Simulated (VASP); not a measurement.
# A VASP study of FeI2 (PBEsol + D3(BJ) + U): structure first, properties next

What structure and properties does PBEsol + D3(BJ) + U give FeI2, and how near are they to the measured ones? The steps: relaxing cell and atoms (PBEsol + D3(BJ) + U), second relaxation, single point with fields (PBEsol + D3(BJ) + U), band structure (PBEsol + D3(BJ) + U), density of states (PBEsol + D3(BJ) + U), volume scan with PBEsol + D3(BJ) + U, fit for PBEsol + D3(BJ) + U, independent-particle dielectric function (PBEsol + D3(BJ) + U) and self-consistent run (PBEsol + D3(BJ) + U) with a changed input. A warning ahead: between some runs the electronic state changes, as is said there, so values from before and after such a change belong to different solutions. The start is a cell from a database of measured crystal structures.

Calculated with VASP 6.6.1; PBEsol with D3(BJ), DFT+U (Fe d 4 eV), spin-polarised from a ferromagnetic start (one magnetic atom a cell); plane waves and PAW (Fe, I), in the first sound run; inputs show where later runs differ.

**Measured values to reproduce.**

For FeI2, trigonal layered CdI2-type (crushed vapor-transport single crystals, strong preferred orientation, 300 K), “Hybridized quadrupolar excitations in the spin-anisotropic frustrated magnet FeI2” (2020, arxiv:2004.05623) gives, by powder X-ray diffraction: lattice constant a (a from Rietveld refinement) 4.05012 Å [room-temperature value; crushed crystals with strong preferred orientation; no …]; lattice constant c (c from Rietveld refinement) 6.75214 Å [room-temperature value; crushed crystals with strong preferred orientation; no …].

Most raw output is cut from this account.

The database entry behind the starting cell has ideal inner coordinates that were not refined, so it need not match the best structure at ambient conditions.

## Step 1: Set-up

Before any relaxation, the start is as follows. Symmetry: P-3m1, No. 164, trigonal system. Conventional cell: a = 4.040 Å, b = 4.040 Å, c = 6.750 Å, α = 90.00°, β = 90.00°, γ = 120.00°. Nearest to Fe lie 6 I at 2.88 Å. Nearest to I lie 3 Fe at 2.88 Å. Farther neighbours and most contacts between anions are not listed.

## Step 2: Relaxing cell and atoms (PBEsol + D3(BJ) + U)

The start need not lie at this functional's minimum. ISIF = 3 frees volume, shape and positions, and EDIFFG sets the threshold on forces and stress at which the search stops. PBEsol restores the gradient expansion of exchange and is tuned for the cells of solids. A dispersion term adds the long-range attraction that semilocal functionals lack. D3 with Becke-Johnson damping keeps a finite attraction at short range. A Hubbard U penalises fractional filling of the localised shell, which semilocal functionals favour.

Input file INCAR:

```
SYSTEM = FeI2
PREC = Accurate
ENCUT = 400
EDIFF = 1E-06
NELM = 100
ISMEAR = 0
SIGMA = 0.05
LREAL = .FALSE.
ALGO = Normal
GGA = PS
IVDW = 12
NBANDS = 18
ISPIN = 2
MAGMOM = 3 0 0
LDAU = .TRUE.
LDAUTYPE = 2
LDAUL = 2 -1
LDAUU = 4 0
LDAUJ = 0 0
LDAUPRINT = 1
LASPH = .TRUE.
LMAXMIX = 4
LORBIT = 11
LWAVE = .FALSE.
LCHARG = .FALSE.
KPAR = 2
IBRION = 2
NSW = 60
ISIF = 3
EDIFFG = -0.01
```

Input file POSCAR:

```
FeI2
1.0
    4.0400000000      0.0000000000      0.0000000000
   -2.0200000000      3.4987426313      0.0000000000
    0.0000000000      0.0000000000      6.7500000000
Fe I
1 2
Direct
    0.0000000000      0.0000000000      0.0000000000
    0.3333333333      0.6666666667      0.2500000000
    0.6666666667      0.3333333333      0.7500000000
```

Input file KPOINTS:

```
Automatic mesh
0
Gamma
6 6 3
0 0 0
```

The projector-augmented-wave data sets are Fe and I (PBE family, release 64).

Started as:

```
$ mpirun -np 2 vasp_std
```

Wall time 6.1 min (2 MPI ranks of AMD EPYC 7R43, shared host); peak memory 0.41 GiB; 12 min of CPU time.

The cell holds one magnetic atom, so no antiferromagnetic order fits into it. Experiment finds antiferromagnetic order in this phase (a transition is listed at 9.5 K, arxiv:2004.05623), so this ferromagnetic run describes another state. The gap is read on the k-mesh alone, so it is an upper bound where the band edges lie off the mesh, and a coarse mesh can show a gap where there is none. Direct gaps are counted within one spin. The valence top and the conduction bottom belong to opposite spins. The PAW data sets were made with PBE, which is usual practice but a small mismatch for other functionals. The run keeps the 12 symmetry operations of its start, so it cannot find a distortion of lower symmetry.

The steps of the relaxation:

| step | energy less that of the first step (eV) | largest force (eV/Å) | pressure (GPa) | volume (Å³) |
| --- | --- | --- | --- | --- |
| 1 | 0.0000 | 0.4915 | -3.23 | 95.41 |
| 2 | 0.0568 | 0.3149 | 1.84 | 86.84 |
| 3 | -0.0845 | 0.0142 | -0.30 | 89.71 |
| 4 | -0.0835 | 0.2610 | 1.22 | 89.32 |
| 5 | -0.0846 | 0.0613 | 0.02 | 89.60 |
| 6 | -0.0857 | 0.0466 | -0.10 | 89.51 |
| 7 | -0.0873 | 0.0140 | -0.38 | 89.23 |
| 8 | -0.0877 | 0.0875 | 0.08 | 88.94 |
| 9 | -0.0877 | 0.0908 | 0.13 | 88.93 |
| 10 | -0.0879 | 0.0937 | 0.22 | 88.78 |
| 11 | -0.0881 | 0.1033 | 0.35 | 88.42 |
| 12 | -0.0884 | 0.0130 | -0.12 | 88.46 |
| 13 | -0.0884 | 0.0180 | -0.10 | 88.46 |
| 14 | -0.0885 | 0.0152 | -0.08 | 88.42 |
| 15 | -0.0886 | 0.0063 | -0.06 | 88.30 |
| 16 | -0.0887 | 0.0110 | 0.00 | 88.07 |
| 17 | -0.0887 | 0.0074 | -0.02 | 88.12 |

| conventional cell, symmetrised | before | after | change |
| --- | --- | --- | --- |
| a (Å) | 4.040 | 3.975 | -1.6 % |
| b (Å) | 4.040 | 3.975 | -1.6 % |
| c (Å) | 6.750 | 6.439 | -4.6 % |
| volume (Å³/atom) | 31.80 | 29.37 | -7.6 % |

The atoms that moved most (Å, as changes of fractional coordinates times the final cell):

| atom | dx | dy | dz | length |
| --- | --- | --- | --- | --- |
| I2 | 0.000 | 0.000 | 0.013 | 0.013 |
| I3 | 0.000 | 0.000 | -0.013 | 0.013 |

Final coordinates:

```xyz
3
Lattice="3.9754 0.0000 0.0000 -1.9877 3.4428 0.0000 0.0000 0.0000 6.4386" Properties=species:S:1:pos:R:3 pbc="T T T"
Fe    0.0000    0.0000    0.0000
I     0.0000    2.2952    1.6231
I     1.9877    1.1476    4.8155
```

A gap read on the k-mesh alone can miss the band edges.

This step gave:

- electrons: 22
- bands: 18
- irreducible k-points: 17
- symmetry operations: 12
- free energy (TOTEN): -12.06 eV
- Fermi energy: 4.333 eV
- pressure: -0.02462 GPa
- moment of the cell, from the last line of the log: 4 μB
- metallic, judged on the points sampled: no
- valence top at k: 0.1667, 0, 0
- conduction bottom at k: 0.5, 0, 0
- least direct gap on the k-mesh, within one spin: 2.212 eV
- SCF cycles over all ionic steps: 119
- gap on the k-mesh: 1.654 eV

Spin moment in the PAW sphere by atom:

| atom | spin moment in the PAW sphere (μB) |
| --- | --- |
| Fe1 | 3.62 |
| I2 | 0.09 |
| I3 | 0.09 |

It ends with a largest force of 0.007 eV/Å and a pressure of -0.02 GPa. The volume lies -7.6 % from that of the database's start, part of which can be the thermal and zero-point expansion of its experiment.

## Step 3: Second relaxation

The basis stayed that of the start cell while the cell moved. A rerun from the cell reached resets it; the error of the finite cutoff stays.

INCAR is that of step 2.

Input file POSCAR:

```
FeI2
1.0
    3.9754186321      0.0000000000      0.0000000000
   -1.9877093161      3.4428135261      0.0000000000
    0.0000000000      0.0000000000      6.4385868529
Fe I
1 2
Direct
    0.0000000000      0.0000000000      0.0000000000
    0.3333333333      0.6666666667      0.2520827780
    0.6666666667      0.3333333333      0.7479172220
```

KPOINTS is that of step 2.

Started as:

```
$ mpirun -np 2 vasp_std
```

It took 77 s on 2 MPI ranks; peak memory 0.38 GiB.

Little changed from the start: no atom moved by 0.005 Å and no cell edge by 0.1 %.

This step gave:

- Fermi energy: 4.337 eV
- pressure: 0.001123 GPa
- SCF cycles over all ionic steps: 29

It ends with a largest force of 0.004 eV/Å and a pressure of 0.00 GPa. The volume moved by only 0.03 %, so the volume is settled.

## Step 4: Single point with fields (PBEsol + D3(BJ) + U)

The relaxed cell gets a fresh self-consistent run, on a basis set for its own volume, to fix the density and to check the remaining stress.

Edit INCAR of step 3 so:

```diff
@@ -24,7 +24,5 @@
 LWAVE = .FALSE.
-LCHARG = .FALSE.
-KPAR = 2
-IBRION = 2
-NSW = 60
-ISIF = 3
-EDIFFG = -0.01
+LCHARG = .TRUE.
+ISIF = 2
+LELF = .TRUE.
+LVHAR = .TRUE.
```

Input file POSCAR:

```
FeI2
1.0
    3.9749425740      0.0000000000      0.0000000000
   -1.9874712871      3.4424012477      0.0000000000
    0.0000000000      0.0000000000      6.4381537754
Fe I
1 2
Direct
    0.0000000000      0.0000000000      0.0000000000
    0.3333333333      0.6666666667      0.2520740222
    0.6666666667      0.3333333333      0.7479259778
```

KPOINTS is that of step 3.

Started as:

```
$ mpirun -np 2 vasp_std
```

The job ended after 48 s (2 MPI ranks; peak memory 0.29 GiB; 93 s of CPU time).

With spin, VASP writes an ELF for each channel.

Numbers from this step:

```yaml
scf_cycles: 17
pressure: 0.004182 GPa
gap_on_the_k_mesh: 1.653 eV
```

Valence electrons inside each PAW sphere by angular momentum. Sphere charges, by row:

| atom | s (e) | p (e) | d (e) | tot (e) |
| --- | --- | --- | --- | --- |
| Fe1 | 0.305 | 0.3 | 6.05 | 6.654 |
| I2 | 1.51 | 2.783 | 0.024 | 4.318 |
| I3 | 1.51 | 2.783 | 0.024 | 4.318 |

Spin density in the ac plane at fractional y = 0.000, with atoms of Fe within 0.2 Å of it.

Ten even steps from '_' (0.0 e/Å³) to '@' (4.9 e/Å³), each cell a mean:
```
##++::__________________--**
..::____________________..::
____________________________
____________________________
____________________________
____________________________
____________________________
____________________________
____________________________
____________________________
____________________________
____________________________
____________________________
____________________________
____________________________
____________________________
____________________________
____________________________
____________________________
____________________________
++==..__________________::++
@@##::__________________--%%
```
Columns run along a (4.0 Å), rows up along c (6.4 Å). Atoms in or near the plane, at fractional coordinates: Fe at (0.00, 0.00).

ELF of up spins in the ac plane at fractional y = 0.000, with atoms of Fe within 0.2 Å of it. It is the smooth field of the valence electrons, not physical close to the nuclei.

Ten even steps from '0' (0.00) to '9' (0.84), each cell a mean:
```
00121122111200
01212344321210
22113677753122
11135899874211
11247999986311
01247999997411
00147999986310
00136899985200
00024567653100
00001223221000
00000000000000
00000111110000
00013456542100
00135788875200
00147999986310
00247999997410
11247999986311
11136899985311
22124688763112
11212456532121
00121222221210
00121111111200
```
Columns run along a (4.0 Å), rows up along c (6.4 Å). Atoms in or near the plane, at fractional coordinates: Fe at (0.00, 0.00).

Valence density in the ac plane at fractional y = 0.000, with atoms of Fe within 0.2 Å of it. It is the smooth field of the valence electrons, not physical close to the nuclei.

Values in e/Å³, 22 rows by 14 columns, each cell a mean:
```
6.5 4.2 1.4 0.4 0.2 0.1 0.1 0.1 0.1 0.1 0.2 0.5 2.2 5.0
3.6 2.1 0.7 0.2 0.2 0.2 0.1 0.1 0.1 0.2 0.2 0.3 1.0 2.6
0.8 0.5 0.3 0.2 0.2 0.2 0.2 0.2 0.2 0.2 0.2 0.2 0.3 0.6
0.3 0.2 0.2 0.2 0.2 0.3 0.3 0.3 0.3 0.2 0.2 0.2 0.2 0.2
0.1 0.1 0.1 0.2 0.2 0.3 0.4 0.4 0.4 0.3 0.2 0.1 0.1 0.1
0.1 0.1 0.1 0.1 0.2 0.3 0.4 0.4 0.4 0.3 0.2 0.1 0.1 0.1
0.0 0.0 0.1 0.1 0.2 0.2 0.3 0.3 0.3 0.2 0.1 0.1 0.1 0.0
0.0 0.0 0.0 0.1 0.1 0.2 0.2 0.2 0.2 0.2 0.1 0.1 0.0 0.0
0.0 0.0 0.0 0.0 0.1 0.1 0.1 0.1 0.1 0.1 0.1 0.0 0.0 0.0
0.0 0.0 0.0 0.0 0.0 0.1 0.1 0.1 0.1 0.1 0.0 0.0 0.0 0.0
0.0 0.0 0.0 0.0 0.0 0.0 0.1 0.1 0.1 0.0 0.0 0.0 0.0 0.0
0.0 0.0 0.0 0.0 0.0 0.1 0.1 0.1 0.1 0.1 0.0 0.0 0.0 0.0
0.0 0.0 0.0 0.0 0.1 0.1 0.1 0.1 0.1 0.1 0.1 0.0 0.0 0.0
0.0 0.0 0.0 0.1 0.1 0.1 0.2 0.2 0.2 0.1 0.1 0.1 0.0 0.0
0.0 0.0 0.1 0.1 0.2 0.2 0.3 0.3 0.3 0.2 0.1 0.1 0.1 0.0
0.1 0.1 0.1 0.1 0.2 0.3 0.4 0.4 0.3 0.3 0.2 0.1 0.1 0.1
0.1 0.1 0.1 0.2 0.2 0.3 0.4 0.4 0.4 0.3 0.2 0.1 0.1 0.1
0.2 0.2 0.1 0.2 0.2 0.3 0.3 0.3 0.3 0.3 0.2 0.2 0.1 0.2
0.6 0.4 0.2 0.2 0.2 0.2 0.2 0.3 0.2 0.2 0.2 0.2 0.3 0.5
2.2 1.3 0.4 0.2 0.2 0.2 0.2 0.2 0.2 0.2 0.2 0.2 0.6 1.6
5.8 3.7 1.2 0.3 0.2 0.1 0.1 0.1 0.1 0.1 0.2 0.5 1.8 4.4
7.9 5.3 1.9 0.5 0.2 0.1 0.1 0.1 0.1 0.1 0.2 0.7 2.8 6.2
```
Columns run along a (4.0 Å), rows up along c (6.4 Å). Atoms in or near the plane, at fractional coordinates: Fe at (0.00, 0.00).

In this run the pressure is 0.00 GPa, small enough to go on; single stress components reach 0.02 GPa.

## Step 5: Band structure (PBEsol + D3(BJ) + U)

This step: PBEsol with D3(BJ), DFT+U (Fe d 4 eV), spin-polarised from a ferromagnetic start; plane waves and PAW (Fe, I) (VASP 6.6.1).

Levels along the symmetry lines show where the bands peak and cross; KPOINTS_OPT computes them in the converged potential.

Edit INCAR of step 4 so:

```diff
@@ -11,5 +11,5 @@
 IVDW = 12
-NBANDS = 18
+NBANDS = 25
 ISPIN = 2
-MAGMOM = 3 0 0
+MAGMOM = 3.623 0.094 0.094
 LDAU = .TRUE.
@@ -24,5 +24,3 @@
 LWAVE = .FALSE.
-LCHARG = .TRUE.
-ISIF = 2
-LELF = .TRUE.
-LVHAR = .TRUE.
+LCHARG = .FALSE.
+KPAR = 2
```

POSCAR is that of step 4.

KPOINTS is that of step 4.

Input file KPOINTS_OPT:

```
Line mode
16
Line-mode
Reciprocal
  0.00000000   0.00000000   0.00000000 GAMMA
  0.50000000   0.00000000   0.00000000 M

  0.50000000   0.00000000   0.00000000 M
  0.33333333   0.33333333   0.00000000 K

  0.33333333   0.33333333   0.00000000 K
  0.00000000   0.00000000   0.00000000 GAMMA

  0.00000000   0.00000000   0.00000000 GAMMA
  0.00000000   0.00000000   0.50000000 A

  0.00000000   0.00000000   0.50000000 A
  0.50000000   0.00000000   0.50000000 L

  0.50000000   0.00000000   0.50000000 L
  0.33333333   0.33333333   0.50000000 H

  0.33333333   0.33333333   0.50000000 H
  0.00000000   0.00000000   0.50000000 A

  0.50000000   0.00000000   0.50000000 L
  0.50000000   0.00000000   0.00000000 M

  0.33333333   0.33333333   0.00000000 K
  0.33333333   0.33333333   0.50000000 H
```

Started as:

```
$ mpirun -np 2 vasp_std
```

Run time: 3.6 min. Hardware: 2 MPI ranks; peak memory 0.44 GiB; 7.2 min of CPU time.

Spin-orbit coupling is off here; it can split and shift levels that hold much weight on I by tenths of an eV or more.

This step gave:

| Property | Result |
| --- | --- |
| bands | 25 |
| Fermi energy | 4.347 eV |
| pressure | -0.002410 GPa |
| least gap on mesh and path | 1.620 eV |
| least direct gap on mesh and path | 2.212 eV |
| valence top at k | 0, 0, 0.5 |

Spin up. Electronic bands along the path, in eV, zero at the valence-band top; v1 is the highest filled band, c1 the lowest empty one:

| point | v4 | v3 | v2 | v1 | c1 | c2 | c3 | c4 |
| --- | --- | --- | --- | --- | --- | --- | --- | --- |
| Γ | -0.42 | -0.25 | -0.23 | -0.23 | 3.54 | 4.41 | 6.43 | 6.43 |
| 0.47 of the way | -1.72 | -1.38 | -0.30 | -0.04 | 4.26 | 5.31 | 6.24 | 6.86 |
| M | -2.90 | -2.10 | -1.05 | -0.14 | 3.24 | 4.97 | 5.29 | 6.42 |
| 0.53 of the way | -2.63 | -2.52 | -1.22 | -1.11 | 3.28 | 5.87 | 6.40 | 7.00 |
| K | -2.75 | -2.61 | -1.64 | -1.64 | 3.00 | 7.44 | 7.44 | 7.67 |
| 0.53 of the way | -2.50 | -0.90 | -0.90 | -0.22 | 4.40 | 6.04 | 6.22 | 6.80 |
| Γ | -0.42 | -0.25 | -0.23 | -0.23 | 3.54 | 4.41 | 6.43 | 6.43 |
| 0.53 of the way | -0.55 | -0.55 | -0.08 | -0.08 | 4.36 | 4.57 | 6.26 | 6.26 |
| A | -0.62 | -0.62 | 0.00 | 0.00 | 4.67 | 4.96 | 6.14 | 6.14 |
| 0.53 of the way | -1.68 | -1.27 | -1.12 | -0.43 | 3.72 | 5.38 | 6.44 | 6.98 |
| L | -1.78 | -1.67 | -0.67 | -0.64 | 2.92 | 4.54 | 5.47 | 6.00 |
| 0.53 of the way | -2.75 | -2.36 | -0.58 | -0.41 | 3.78 | 4.96 | 5.97 | 6.68 |
| H | -3.38 | -3.19 | -0.39 | -0.39 | 4.54 | 5.20 | 5.20 | 6.70 |
| 0.47 of the way | -1.94 | -1.82 | -0.84 | -0.68 | 4.20 | 5.62 | 6.71 | 6.75 |
| A | -0.62 | -0.62 | 0.00 | 0.00 | 4.67 | 4.96 | 6.14 | 6.14 |
| jump to L | -1.78 | -1.67 | -0.67 | -0.64 | 2.92 | 4.54 | 5.47 | 6.00 |
| 0.47 of the way | -2.26 | -1.95 | -0.71 | -0.40 | 2.88 | 4.69 | 6.13 | 6.32 |
| M | -2.90 | -2.10 | -1.05 | -0.14 | 3.24 | 4.97 | 5.29 | 6.42 |
| jump to K | -2.75 | -2.61 | -1.64 | -1.64 | 3.00 | 7.44 | 7.44 | 7.67 |
| 0.47 of the way | -3.16 | -2.86 | -1.02 | -1.02 | 3.56 | 6.21 | 6.21 | 7.52 |
| H | -3.38 | -3.19 | -0.39 | -0.39 | 4.54 | 5.20 | 5.20 | 6.70 |

Of the projections kept (Fe, I), the largest for each band there, as a share of the weight inside these atoms' spheres; weight between the spheres isn't counted:

| point | v4 | v3 | v2 | v1 | c1 | c2 | c3 | c4 |
| --- | --- | --- | --- | --- | --- | --- | --- | --- |
| Γ | I 0.95 | I 0.97 | I 0.83 | I 0.83 | I 0.55 | I 0.66 | Fe 0.58 | Fe 0.58 |
| M | I 0.92 | I 0.90 | I 0.71 | I 0.81 | Fe 0.57 | I 0.62 | I 0.69 | I 0.52 |
| K | I 0.67 | I 0.88 | I 0.75 | I 0.75 | Fe 0.62 | I 0.75 | I 0.75 | I 0.79 |
| Γ | I 0.95 | I 0.97 | I 0.83 | I 0.83 | I 0.55 | I 0.66 | Fe 0.58 | Fe 0.58 |
| A | I 0.95 | I 0.95 | I 0.83 | I 0.83 | I 0.59 | I 0.57 | Fe 0.60 | Fe 0.60 |
| L | I 0.89 | I 0.91 | I 0.75 | I 0.80 | Fe 0.59 | I 0.78 | I 0.60 | I 0.57 |

Spin down. The electronic bands at the labelled points (eV, zero at the valence-band top; v1 is the highest filled band, c1 the lowest empty one):

| point | v4 | v3 | v2 | v1 | c1 | c2 | c3 | c4 |
| --- | --- | --- | --- | --- | --- | --- | --- | --- |
| Γ | -1.21 | -0.28 | -0.28 | -0.13 | 2.08 | 2.08 | 2.68 | 2.68 |
| 0.47 of the way | -1.70 | -1.06 | -0.85 | -0.71 | 1.98 | 2.01 | 2.69 | 3.03 |
| M | -2.16 | -1.93 | -1.35 | -1.02 | 1.62 | 1.93 | 2.79 | 3.39 |
| 0.53 of the way | -2.61 | -2.08 | -1.90 | -1.09 | 1.85 | 1.93 | 2.87 | 3.08 |
| K | -2.46 | -2.25 | -2.25 | -1.22 | 1.93 | 1.93 | 2.96 | 2.96 |
| 0.53 of the way | -1.82 | -1.16 | -1.04 | -0.85 | 1.87 | 2.11 | 2.79 | 2.97 |
| Γ | -1.21 | -0.28 | -0.28 | -0.13 | 2.08 | 2.08 | 2.68 | 2.68 |
| 0.53 of the way | -1.45 | -0.83 | -0.39 | -0.39 | 2.07 | 2.07 | 2.78 | 2.78 |
| A | -1.40 | -0.99 | -0.48 | -0.48 | 2.07 | 2.07 | 2.86 | 2.86 |
| 0.53 of the way | -1.57 | -1.55 | -1.15 | -0.62 | 1.71 | 2.01 | 2.64 | 2.97 |
| L | -1.68 | -1.60 | -1.53 | -0.97 | 1.71 | 1.88 | 3.05 | 3.16 |
| 0.53 of the way | -2.46 | -1.57 | -1.36 | -1.04 | 1.90 | 1.94 | 3.05 | 3.21 |
| H | -3.05 | -1.35 | -1.35 | -1.21 | 2.01 | 2.01 | 3.11 | 3.11 |
| 0.47 of the way | -1.80 | -1.76 | -1.35 | -0.64 | 1.80 | 1.85 | 2.85 | 2.89 |
| A | -1.40 | -0.99 | -0.48 | -0.48 | 2.07 | 2.07 | 2.86 | 2.86 |
| jump to L | -1.68 | -1.60 | -1.53 | -0.97 | 1.71 | 1.88 | 3.05 | 3.16 |
| 0.47 of the way | -1.84 | -1.80 | -1.44 | -0.94 | 1.68 | 1.90 | 2.96 | 3.25 |
| M | -2.16 | -1.93 | -1.35 | -1.02 | 1.62 | 1.93 | 2.79 | 3.39 |
| jump to K | -2.46 | -2.25 | -2.25 | -1.22 | 1.93 | 1.93 | 2.96 | 2.96 |
| 0.47 of the way | -2.70 | -1.78 | -1.78 | -1.21 | 1.96 | 1.96 | 3.01 | 3.01 |
| H | -3.05 | -1.35 | -1.35 | -1.21 | 2.01 | 2.01 | 3.11 | 3.11 |

Of the projections kept (Fe, I), the largest for each band there, as a share of the weight inside these atoms' spheres; weight between the spheres isn't counted:

| point | v4 | v3 | v2 | v1 | c1 | c2 | c3 | c4 |
| --- | --- | --- | --- | --- | --- | --- | --- | --- |
| Γ | Fe 0.97 | I 0.96 | I 0.96 | I 0.97 | Fe 0.94 | Fe 0.94 | Fe 0.82 | Fe 0.82 |
| M | I 0.54 | I 0.91 | I 0.73 | Fe 0.86 | Fe 0.94 | Fe 0.97 | Fe 0.94 | Fe 0.86 |
| K | I 0.89 | I 0.85 | I 0.85 | Fe 0.99 | Fe 0.95 | Fe 0.95 | Fe 0.94 | Fe 0.94 |
| Γ | Fe 0.97 | I 0.96 | I 0.96 | I 0.97 | Fe 0.94 | Fe 0.94 | Fe 0.82 | Fe 0.82 |
| A | I 0.66 | Fe 0.90 | I 0.96 | I 0.96 | Fe 0.94 | Fe 0.94 | Fe 0.80 | Fe 0.80 |
| L | I 0.78 | I 0.90 | I 0.92 | Fe 0.82 | Fe 0.94 | Fe 0.97 | Fe 0.89 | Fe 0.90 |

The path lowers the gap by 0.03 eV against the mesh alone, so a band edge lies off the mesh.

[end of part 1 of 2]

[Lines on the potential files, build, host, timing and source positions are cut from VASP's logs without a mark.]

[Logs are printed without paths, hosts, clocks, repeated set-up lines and the standing remarks that a program may print on its own settings, such as how far it seeks lower states.]

[Hosts, paths, dates, database ids (printed as entryN), source tags and the programs' standing remarks are cut or masked in the printed files.]

[In band tables of VASP the shares of atoms and orbitals are scaled to a sum of 1 inside the atoms' spheres.]
